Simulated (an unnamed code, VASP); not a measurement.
# SnTe2 in two plane-wave programs, part 2 of 2

One calculation is typed for both programs; each brings its own data sets. How far apart do they land? The cell is taken from a series of runs on this material, whose earlier steps may have relaxed, scaled, displaced or heated it; both programs get it as it stands.

VASP 6.6.1 and the unnamed code.

So far: Set-up; VASP: zone-centre phonons, PBE.

**3. The unnamed code: zone-centre phonons, PBE**

Level of this step: the unnamed code beside VASP: Kohn-Sham DFT, plane waves, PBE (unnamed code).

The unnamed code runs on its PAW soft_1 files.

The same cell, functional, mesh and smearing now go to the unnamed code, which takes its cutoff from its data sets.

input.yaml reads:

```yaml
crystal:
  lattice:
    - [3.8021824467, 0.0, 0.0]
    - [-1.9010912234, 3.3586423205, 0.0]
    - [0.0, 0.0, 32.41096548]
  atoms:
    - { symbol: Sn, position: [0.3362209319, 0.6724418637, 0.3085375537] }
    - { symbol: Te, position: [0.6652228674, 0.3304457348, 0.3742711029] }
    - { symbol: Te, position: [0.6652228674, 0.3304457348, 0.2428040044] }
  periodic: [true, true, false]
kpoints:
  mp_grid: { grid: [12, 12, 1] }
hamiltonian:
  xc: pbe
  pseudopotentials: { kind: paw, paw: { folder: soft_1 } }
scf:
  occupations: { method: methfessel_paxton, width: 0.2 }
output:
  eigenvalues: true
phonons:
  method: dfpt
```

The run is started by

```console
> dft run input.yaml --threads 4 --pin off --max-ram 16384MiB --backend cpu --events-out ev --progress --plain --runs-dir out
```

Numbers of over 12 decimals in the logs are rounded to 6 here.

What it wrote:

```text
Warning: crystal.symmetry: narrowed to the stabiliser of the run's FFT grids — unitary ops 4 → 2. A phonons.method: dfpt run fills in the rows of the dynamical matrix that it does not solve by its symmetry operations, which is exact only for operations that map its FFT grids onto themselves: filled in by any other, the frequencies could depend on the order in which like atoms are typed, or, by more than the grids' own error, on where the crystal sits among the grids' points. Excluded: 2 operations. The run can therefore solve more perturbations, solve them on more k-points, or both, and cost more. [rest of the remark cut]
Engine: dft, aarch64-unknown-linux-gnu
Pseudopotentials: kind: paw
Pseudopotential: Sn, paw, valence charge 14, recommended cutoff 420 eV (normal), soft_1/Sn.paw
Pseudopotential: Te, paw, valence charge 16, recommended cutoff 420 eV (normal), soft_1/Te.paw
Functional definition: PBE
  parameter kappa = 0.804
  parameter beta = 0.066725
  exchange = pbe_x(kappa = kappa, mu = beta*pi^2/3)
  correlation = pbe_c(beta = beta)
Crystal: 3 atoms, lattice volume = 413.894 Å³
Basis set: ecut = 420 eV, 8105 PW (Γ), exchange–correlation on 54×54×450 points (8 copies of the dense FFT grid, shifted against one another)
Bands: 28, of which v1, the nominal top of the filled ones, is band 23 counted from 1 (22 counted from 0)
Symmetry: 4 space group operations
k-points: 43 of 144 (irreducible under 2 space group operations, time reversal used)
Non-local potential: Sn, projectors of the file, l = 0: 2, l = 1: 2, l = 2: 2, l = 3: 1
Non-local potential: Te, projectors of the file, l = 0: 2, l = 1: 2, l = 2: 2, l = 3: 1
PAW form: soft (Blöchl's): semilocal exchange-correlation on the pseudo side does not see the compensation charge
PAW one-centre angular grid: Sn, 590 points (default); XC on 64 Gauss nodes
PAW one-centre angular grid: Te, 590 points (default); XC on 64 Gauss nodes
Initial density: superposition of atomic densities (neutral atoms: chi_scale 0, normalization atom)
Initial wavefunctions: pseudopotential atomic-orbital guess
Functional: x = pbe(κ = 0.804, μ = 0.219515), c = pbe(β = 0.066725)
iter 1 solved again at ethr=4.73e-4 eV; its pass at ethr=3.10e-3 eV (dr2=2.18e-1 eV) is discarded
SCF iter   1: F=—  HF=-19984.115771 eV  |F-HF|=—  |Δ(HF+E_count)|=         —  Δρ=6.14e-3  dr2=2.22e-1  ethr=4.73e-4  ⟨swp⟩=2.0  Hψ=10161  notcnv=0
preconditioner: auto → LDOS  [metal: Δε(μ)=0.004 eV  Ē_g=8.028 eV  σ=0.200 eV  W_gap=0.02  n_scr=24 (ndim 8)  ℏωp=7.3 eV  f_vac=0.736  D(μ)=2.54/eV (n_scr^D=10)  β→1.0]
SCF iter   2: F=—  HF=-19984.064892 eV  |F-HF|=—  |Δ(HF+E_count)|=   5.09e-2  S|Δr|=    0.00e0  Δρ=2.16e-3  dr2=2.45e-2  ethr=4.73e-4  ⟨swp⟩=3.4  Hψ=2532  notcnv=0
SCF iter   3: F=—  HF=-19984.069806 eV  |F-HF|=—  |Δ(HF+E_count)|=   4.91e-3  S|Δr|=    0.00e0  Δρ=1.17e-3  dr2=1.21e-2  ethr=5.32e-5  ⟨swp⟩=2.8  Hψ=2601  notcnv=0
SCF iter   4: F=—  HF=-19984.066295 eV  |F-HF|=—  |Δ(HF+E_count)|=   3.51e-3  S|Δr|=    0.00e0  Δρ=1.81e-4  dr2=1.04e-4  ethr=2.63e-5  ⟨swp⟩=3.2  Hψ=2601  notcnv=0  defer=7
SCF iter   5: F=—  HF=-19984.066387 eV  |F-HF|=—  |Δ(HF+E_count)|=   9.16e-5  S|Δr|=    0.00e0  Δρ=4.56e-5  dr2=1.47e-5  ethr=2.26e-7  ⟨swp⟩=3.5  Hψ=2625  notcnv=0  defer=7
SCF iter   6: F=—  HF=-19984.066387 eV  |F-HF|=—  |Δ(HF+E_count)|=   9.18e-7  S|Δr|=    0.00e0  Δρ=1.33e-5  dr2=8.33e-7  ethr=3.19e-8  ⟨swp⟩=3.5  Hψ=2544  notcnv=0  defer=7
SCF iter   7: F=—  HF=-19984.066381 eV  |F-HF|=—  |Δ(HF+E_count)|=   6.75e-6  S|Δr|=    0.00e0  Δρ=2.96e-6  dr2=2.93e-8  ethr=1.81e-9  ⟨swp⟩=3.4  Hψ=2651  notcnv=0  defer=6
SCF iter   8: F=—  HF=-19984.066381 eV  |F-HF|=—  |Δ(HF+E_count)|=   9.72e-8  S|Δr|=    0.00e0  Δρ=5.64e-7  dr2=1.20e-9  ethr=6.37e-11  ⟨swp⟩=3.9  Hψ=2820  notcnv=0  defer=6
SCF iter   9: F=—  HF=-19984.066381 eV  |F-HF|=—  |Δ(HF+E_count)|=   1.15e-8  S|Δr|=    0.00e0  Δρ=1.89e-7  dr2=1.40e-10  ethr=2.61e-12  ⟨swp⟩=3.1  Hψ=2103  notcnv=0  defer=6
SCF iter  10: F=—  HF=-19984.066381 eV  |F-HF|=—  |Δ(HF+E_count)|=  4.00e-10  S|Δr|=    0.00e0  Δρ=6.24e-8  dr2=1.53e-11  ethr=1.00e-12  ⟨swp⟩=2.1  Hψ=1638  notcnv=0  defer=6
SCF iter  11: F=-19984.066381 eV  HF=-19984.066381 eV  |F-HF|=2.55e-11  |Δ(HF+E_count)|=  4.51e-10  S|Δr|=    0.00e0  Δρ=1.78e-8  dr2=1.39e-12  ethr=1.00e-12  ⟨swp⟩=15.5  Hψ=8460  notcnv=0
SCF 1 converged in 11 iterations: F = -19984.066381 eV  dr2 = 1.39e-12
  greatest PAW one-centre occupation: 0.998 electrons in one spin orbital (limit 2), on the Te atom at site 1 (counted from 0), in its partial waves of l = 2
DFPT response loops at Γ: preconditioner auto → none (partly filled bands, converged f_vac=0.739); β = 0.50; Broyden in place of MSR1
SCF converged after 11 iterations
Stability not checked: this state was not tested for a lower state beside it, because cold or Methfessel-Paxton smearing, or corrected tetrahedra, fill the levels in a way that the test cannot read (fill_not_monotonic; see scf.lower_state_search)
Free energy (F): -19984.066381 eV
Harris-Foulkes:  -19984.066381 eV  (|F-HF|=2.55e-11)
Internal energy: -19984.065794 eV  (E = F + TS)
E sigma→0 (E₀):  -19984.066234 eV
Entropy (-TS):   -0.000587 eV (-0.196 meV/atom)
Fermi energy:    -5.145820 eV
--- Per-component energies (eV) ---
  E_band       = -1250.964985
  E_kinetic    = 508.800509
  E_local      = -93875.956144  (includes V_loc(G=0)·N_el)
  E_nonlocal   = 275.085566
  E_hartree    = 46616.709837
  E_xc         = -369.305008
  E_vxc        = -281.866907  (∫ρ·V_xc dr)
  E_paw        = -13708.971541  (= ΣΔE_a)
  E_vpaw       = -1110.448232  (= ΣTr[D̂ρ^β])
  E_aug_tail   = 0.000468  (compensation charges beyond the density's cutoff)
  E_ewald      = 40569.570520
  E_smearing   = -0.000587  (= −TS)
  E_closure    = 0.000000  (closes the sum)
  Σ components = -19984.066381   (vs F -19984.066381, Δ=0.00e0)
--- Band table (eV; the first three rows and the last of 43) ---
  k-point 0: bands = [... 19 lower, -4.6465, -4.4596, -4.4550, -4.1156, -3.9827, -1.1528 (-1.1529°), -1.0881 (-1.0881°), -0.9761, ... 1 higher]
  k-point 1: bands = [... 19 lower, -5.5272, -4.6766, -4.6202, -4.0743, -4.0335, -1.4807 (-1.4807°), -0.8788 (-0.8788°), -0.8754, ... 1 higher]
  k-point 2: bands = [... 19 lower, -6.7109, -5.7582, -5.0031, -4.3060, -3.9748, -2.1661, -0.7433 (-0.7433°), -0.5262, ... 1 higher]
  k-point 42: bands = [... 19 lower, -8.2445, -8.1528, -6.7287, -5.9088, -5.2204, -3.3218, -1.2015, -1.0719, ... 1 higher]
  ° read free of the cell's end (the report's vacuum.weakly_bound_levels)
--- Phonons (Γ-DFPT): 9 representative perturbations + reference, on 43 of 144 k-points (Σ response iterations 34) ---
  ASR residual: 2.318e-4 → 0.000e0 eV/Å²; symmetrization residual: 5.971e-5 eV/Å²
  The last average, over the group as it would stand without the narrowing to the FFT grids, took up to 5.199e-6 eV/Å² of the zone centre's force constants
  ASR residual per site (eV/Å²): 2.32e-4 4.86e-5 4.94e-5
  Γ frequencies (cm⁻¹): 0.00 0.00 0.00 50.00 52.37 82.39 83.48 89.71 98.34
  non-analytic LO–TO correction: not included (Born effective charges unavailable; polar crystals: no LO–TO splitting at Γ)
```

Run time: 2.4 min. Hardware: 4 threads of Arm Neoverse V1, shared host; peak memory 1.9 GiB.

The column dr2 measures how far the density is from self-consistency, as an energy; F and HF (Harris–Foulkes) agree once it is small.

**4. Differences**

Known differences besides the potentials themselves: the unnamed code cuts the interaction across the vacuum, VASP repeats the sheet with a dipole correction (LDIPOL); the data sets hold 46 valence electrons in the unnamed code (on its PAW soft_1 files) and 26 in VASP; the cutoff is 420 eV in the unnamed code and 500 eV in VASP. Total energies have different zeros and are not compared.

Both answers:

| quantity | unnamed code | VASP | difference |
| --- | --- | --- | --- |
| frequency 1 of the sorted lists (cm⁻¹) | 0.0 | -62.9 | +62.9 |

That frequency is where the two lists differ most. Here are all the zone-centre modes by rising frequency (cm⁻¹; imaginary ones negative). Three are rigid translations and should lie at zero:

| program | modes |
| --- | --- |
| unnamed code | 0.0, 0.0, 0.0, 50.0, 52.4, 82.4, 83.5, 89.7, 98.3 |
| VASP | -62.9, -0.2, -0.1, 50.5, 52.5, 82.8, 83.4, 89.6, 91.7 |

Not compared: the zone-centre modes one by one (VASP has an acoustic mode far from zero). Where the cell holds vacuum, a pressure given here is an average over it and none of the material.

**5. Results**

```json
{
  "difference in frequency 1 of the sorted lists (zone-centre phonons, PBE)": "63 cm⁻¹"
}
```

The difference in frequency 1 of the sorted lists is 63 cm⁻¹ (zone-centre phonons, PBE). The data sets hold unlike numbers of valence electrons (46 in the unnamed code and 26 in VASP), so part of the differences may come from the potentials. What causes the difference of the zone-centre phonons, PBE pair stays open here. How closely two codes agree says nothing of how well the functional describes the real material.

**Correction: the dipole correction in a response run**

This part doesn't show the input or log of the run discussed here.

The input of VASP's phonon run of SnTe2 at PBE combines linear response (IBRION = 8) with the dipole correction (LDIPOL). VASP doesn't warn of that, but in this version the combination can spoil the modes that move atoms along the normal. The modes show it: a free slab can be moved in any direction at no cost, so three of them must be zero, yet only two lie within 10 cm⁻¹ of zero.

The rerun leaves the dipole correction out. Changes to INCAR:

```diff
-LDIPOL = .TRUE.
-IDIPOL = 3
-DIPOL = 0.5 0.5 0.309
-LVHAR = .TRUE.
-KPAR = 2
+KPAR = 8
```

KPAR shares the k points among the ranks. The runs of the test:

| run | LDIPOL |
| --- | --- |
| first run | on |
| rerun | off |
| finite displacements | on |

The modes in cm⁻¹, with imaginary ones negative and each column sorted, so that a row need not be the same vibration throughout:

| no. | first run | rerun | finite displacements | unnamed code, unchanged |
| --- | --- | --- | --- | --- |
| 1 | -62.9 | -0.2 | -0.1 | 0.0 |
| 2 | -0.2 | -0.1 | -0.1 | 0.0 |
| 3 | -0.1 | -0.1 | -0.1 | 0.0 |
| 4 | 50.5 | 50.5 | 50.0 | 50.0 |
| 5 | 52.5 | 52.5 | 52.3 | 52.4 |
| 6 | 82.8 | 82.8 | 82.8 | 82.4 |
| 7 | 83.4 | 83.4 | 83.6 | 83.5 |
| 8 | 89.6 | 89.5 | 89.6 | 89.7 |
| 9 | 91.7 | 99.6 | 99.0 | 98.3 |

Finite displacements (IBRION = 6) are an independent check, and do work with the dipole correction. Row by row, the rerun and that check differ by at most 0.6 cm⁻¹. The first run was on 2 MPI ranks of Intel Xeon Platinum 8488C (Sapphire Rapids), shared host. The new runs used another build of VASP 6.6.1, on 8 MPI ranks of AMD EPYC (Zen 4) in a virtual machine, shared host.

Row by row, the first run and the rerun differ most at no. 1 (-62.9 against -0.2 cm⁻¹) and no. 9 (91.7 against 99.6 cm⁻¹). Row by row, the rerun and the unnamed code differ by at most 1.3 cm⁻¹. These values supersede the first ones. Other numbers and conclusions above still rest on the first settings, and may be off too.

[Lines on the potential files, build, host, timing and source positions are cut from VASP's logs without a mark.]

[Logs are printed without paths, hosts, clocks, repeated set-up lines and the standing remarks that a program may print on its own settings, such as how far it seeks lower states.]

[Hosts, paths, dates, database ids (printed as entryN), source tags and the programs' standing remarks are cut or masked in the printed files.]

[VASP runs that did not converge can be left out without a line of their own.]
